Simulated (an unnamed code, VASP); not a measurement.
# ZnAg (Ag-Zn stack, (111) layers): VASP beside the unnamed code, part 2 of 2

One calculation is typed for both programs; each brings its own data sets. How far apart do they land? Of the first pair: The structure shown is the end of the unnamed-code relaxation below.

VASP 6.6.1 and the unnamed code.

So far. Step 3 (VASP: single point, PBEsol, relaxed cell, pair 1): The run ends at a pressure of -0.09 GPa, with forces up to 0.0078 eV/Å.

## (5) the unnamed code: relaxation, PBEsol

Level of this step: the unnamed code beside VASP: Kohn-Sham DFT, plane waves, PBEsol (unnamed code).

The two programs are compared at the cell with which this relaxation starts, whose forces are those of its first step.

The structure compared here is the start of the unnamed-code relaxation; VASP solves that cell, so the two are compared at the walk's first step.

input.yaml

```yaml
crystal:
  lattice:
    - [2.77596, 0.0, 0.0]
    - [-1.38798, 2.40405, 0.0]
    - [0.0, 0.0, 13.26656]
  atoms:
    - { symbol: Ag, position: [0.0, 0.0, 0.4145762] }
    - { symbol: Zn, position: [0.33333333, 0.66666667, 0.5854238] }
  periodic: [true, true, false]
kpoints:
  mp_grid: { grid: [12, 12, 1] }
hamiltonian:
  xc: pbesol
  pseudopotentials: { kind: paw, paw: { folder: soft_1 }, xc_functional: pbe }
scf:
  occupations: { method: gaussian, width: 0.1 }
output:
  forces: true
  stress: true
  eigenvalues: true
  write_density: true
  write_potential: true
  elf: true
  volumetric_format: npy
relax:
  adjacent_minimum: "off"
  f_tol: 0.005
  max_steps: 80
  cell: { stress_2d_tol: 0.02 }
```

Started as:

```sh
$ dft run input.yaml --threads 4 --pin off --max-ram 20480MiB --backend cpu --events-out ev --progress --plain --runs-dir out
```

Some long numbers in the logs are rounded to 6 decimals here.

The program printed:

```text
[...]
° read free of the cell's end (the report's vacuum.weakly_bound_levels)
--- Relaxed structure (6 steps of the walk, 6 accepted, 1 SCFs on fresh bases) ---
[...]
cell:  # Å, volume = 178.8978 Å³
    - [2.700163, 0.0, 0]
    - [-1.350081, 2.338410, 0]
    - [0, 0, 28.333119872512]
  atoms:
    - { symbol: Ag, position: [-2.310523278035755e-17, 1.8503717008154222e-17, 0.191683] }
    - { symbol: Zn, position: [0.333333, 0.666667, 0.276552] }
[key lines of the parts left out:]
SCF converged after 11 iterations
Free energy (F): -10802.446966 eV
Fermi energy:    -4.509915 eV
P = ½ c Tr σ = 0.0111 N/m
```

It took 24 s on 4 threads of Arm Neoverse V1, shared host; peak memory 0.5 GiB.

## (6) VASP: single point, PBEsol, start cell, pair 2

The same cell, functional, mesh and smearing now go to VASP, with its own data sets.

INCAR

```
SYSTEM = ZnAg
PREC = Accurate
ENCUT = 400
EDIFF = 1E-06
NELM = 120
ISMEAR = 0
SIGMA = 0.1
LREAL = .FALSE.
ALGO = Normal
GGA = PS
NBANDS = 17
LASPH = .TRUE.
LORBIT = 11
LWAVE = .FALSE.
LCHARG = .FALSE.
ISIF = 2
LDIPOL = .TRUE.
IDIPOL = 3
DIPOL = 0.5 0.5 0.234
LVHAR = .TRUE.
GGA_COMPAT = .FALSE.
NELMDL = -8
KPAR = 2
```

POSCAR

```
ZnAg
1.0
    2.7759590000      0.0000000000      0.0000000000
   -1.3879790000      2.4040510000      0.0000000000
    0.0000000000      0.0000000000     28.3331200000
Ag Zn
1 1
Direct
    0.0000000000      0.0000000000      0.1941191087
    0.3333332826      0.6666668053      0.2741159463
```

KPOINTS

```
Automatic mesh
0
Gamma
12 12 1
0 0 0
```

The projector-augmented-wave data sets are Ag and Zn (PBE family, release 64).

Started as:

```sh
$ mpirun -np 2 vasp_std
```

The program printed:

```text
[banner, memory and clock lines left out]
running    2 mpi-ranks, on    1 nodes
[...]
[... a notice as in an earlier step ...]

 LDA part: xc-table for (Slater+PW92), standard interpolation
 POSCAR, INCAR and KPOINTS ok, starting setup
[...]
entering main loop
       N       E                     dE             d eps       ncg     rms          rms(c)
DAV:   1     0.112580445857E+03    0.11258E+03   -0.81132E+03   662   0.873E+02
DAV:   2    -0.368681383761E+00   -0.11295E+03   -0.11024E+03   796   0.222E+02
DAV:   3    -0.447907159113E+01   -0.41104E+01   -0.41008E+01   753   0.596E+01
DAV:   4    -0.450979342619E+01   -0.30722E-01   -0.30718E-01   838   0.476E+00
[...]
DAV:  21    -0.410292441087E+01   -0.29305E-05   -0.80811E-08   599   0.211E-03    0.209E-04
DAV:  22    -0.410292741780E+01   -0.30069E-05   -0.11820E-07   551   0.965E-04    0.132E-04
DAV:  23    -0.410292837334E+01   -0.95554E-06   -0.19156E-08   560   0.555E-04
   1 F= -.41029284E+01 E0= -.40963284E+01  d E =-.132000E-01
```

Hardware: 2 MPI ranks of Intel Xeon 6975P-C (Granite Rapids), shared host.

From OUTCAR (step 6):

```text
  Total       -0.9552677     -0.9552677      0.1266289     -0.0000002      0.0000000     -0.0000000
  in kB       -8.0943980     -8.0943979      1.0729819     -0.0000017      0.0000000     -0.0000000
  external PRESSURE =      -5.0386047 kB  Pullay stress =       0.0000000 kB

 POSITION                                       TOTAL-FORCE (eV/Angst)
 -----------------------------------------------------------------------------------
      0.00000      0.00000      5.50000        -0.000000      0.000000     -0.103153
      0.00000      1.60270      7.76656         0.000000     -0.000000      0.103153
 -----------------------------------------------------------------------------------
    total drift:                                0.000044     -0.000044      0.000171

  FREE ENERGIE OF THE ION-ELECTRON SYSTEM (eV)
  ---------------------------------------------------
  free  energy   TOTEN  =        -4.1029283733 eV

  energy  without entropy=       -4.0897283735  energy(sigma->0) =       -4.09632837

[... 1 part as in an earlier step ...]

[... 2 further parts left out ...]
[key lines of the parts left out:]
E-fermi :  -2.7166
```

The run ends at a pressure of -0.50 GPa, with forces up to 0.10 eV/Å.

## (7) Side by side

What differs besides the data sets and the points named for the pairs above, as far as they apply: the data sets hold 31 valence electrons in the unnamed code (on its PAW soft_1 files) and 23 in VASP. Total energies have different zeros and are not compared.

Forces (eV/Å; atoms numbered as in POSCAR):

```tsv
atom	unnamed code x, y, z	VASP x, y, z
Ag1	0.000, 0.000, -0.096	0.000, 0.000, -0.103
Zn2	0.000, 0.000, 0.096	0.000, 0.000, 0.103
```

The forces differ by 4.4 meV/Å r.m.s., which is 7.4 % of the r.m.s. force of 0.060 eV/Å (both taken over all components). Where the cell holds vacuum, a pressure given here is an average over it and none of the material.

## (8) the unnamed code: relaxation, PBEsol

This run makes the geometry at which the two programs are then compared.

The structure compared here is the end of the unnamed-code relaxation.

This is the run of step 5 again, met here at its other cell.

## (9) VASP: single point, PBEsol, relaxed cell, pair 3

The same cell, functional, mesh and smearing now go to VASP, with its own data sets.

INCAR is that of step 6.

POSCAR

```
ZnAg
1.0
    2.7001629868      0.0000000000      0.0000000000
   -1.3500814934      2.3384097409      0.0000000000
    0.0000000000      0.0000000000     28.3331198725
Ag Zn
1 1
Direct
    0.0000000000      0.0000000000      0.1916826435
    0.3333333333      0.6666666667      0.2765524136
```

KPOINTS is that of step 6.

Started as:

```sh
$ mpirun -np 2 vasp_std
```

The program printed:

```text
[... set-up lines as in an earlier step ...]
 entering main loop
       N       E                     dE             d eps       ncg     rms          rms(c)
DAV:   1     0.113553648686E+03    0.11355E+03   -0.80915E+03   646   0.878E+02
DAV:   2    -0.489756725339E+00   -0.11404E+03   -0.11102E+03   799   0.223E+02
DAV:   3    -0.453111346114E+01   -0.40414E+01   -0.40328E+01   773   0.591E+01
DAV:   4    -0.456052775125E+01   -0.29414E-01   -0.29411E-01   788   0.458E+00
[...]
DAV:  22    -0.413727101208E+01   -0.28887E-05   -0.99691E-08   577   0.137E-03    0.168E-04
DAV:  23    -0.413727269062E+01   -0.16785E-05   -0.36220E-08   570   0.881E-04    0.103E-04
DAV:  24    -0.413727356038E+01   -0.86976E-06   -0.23574E-08   553   0.589E-04
   1 F= -.41372736E+01 E0= -.41305994E+01  d E =-.133484E-01
```

OUTCAR, selected parts (step 9):

```text
  Total       -0.0935364     -0.0935364     -0.0883902      0.0000000     -0.0000000      0.0000000
  in kB       -0.8376954     -0.8376954     -0.7916071      0.0000000     -0.0000000      0.0000000
  external PRESSURE =      -0.8223326 kB  Pullay stress =       0.0000000 kB

 POSITION                                       TOTAL-FORCE (eV/Angst)
 -----------------------------------------------------------------------------------
      0.00000      0.00000      5.43097         0.000000     -0.000000     -0.007968
     -0.00000      1.55894      7.83559        -0.000000      0.000000      0.007968
 -----------------------------------------------------------------------------------
    total drift:                                0.000000     -0.000000      0.002812

  FREE ENERGIE OF THE ION-ELECTRON SYSTEM (eV)
  ---------------------------------------------------
  free  energy   TOTEN  =        -4.1372735604 eV

  energy  without entropy=       -4.1239251791  energy(sigma->0) =       -4.13059937

[... 1 part as in an earlier step ...]

[... 2 further parts left out ...]
[key lines of the parts left out:]
E-fermi :  -2.6375
```

The run ends at a pressure of -0.08 GPa, with forces up to 0.0080 eV/Å.

## (10) Comparison

What differs besides the data sets and the points named for the pairs above, as far as they apply: the data sets hold 31 valence electrons in the unnamed code (on its PAW soft_1 files) and 23 in VASP. Total energies have different zeros and are not compared.

The largest component of a force difference here is 8 meV/Å. Where the cell holds vacuum, a pressure given here is an average over it and none of the material.

## (11) Results

```json
{
  "r.m.s. force difference (single point, PBEsol, relaxed cell, pair 1)": "4.5 meV/Å",
  "r.m.s. force difference (single point, PBEsol, start cell, pair 2)": "4.4 meV/Å",
  "r.m.s. force difference (single point, PBEsol, relaxed cell, pair 3)": "4.4 meV/Å"
}
```

What this shows: The r.m.s. force difference is 4.5 meV/Å (single point, PBEsol, relaxed cell, pair 1), within the 12 meV/Å picked in this series as the mark of a large difference. The data sets hold unlike numbers of valence electrons (31 in the unnamed code and 23 in VASP), so part of the differences may come from the potentials. How closely two codes agree says nothing of how well the functional describes the real material.

[Lines on the potential files, build, host, timing and source positions are cut from VASP's logs without a mark.]

[Logs are printed without paths, hosts, clocks, repeated set-up lines and the standing remarks that a program may print on its own settings, such as how far it seeks lower states.]

[Hosts, paths, dates, database ids (printed as entryN), source tags and the programs' standing remarks are cut or masked in the printed files.]
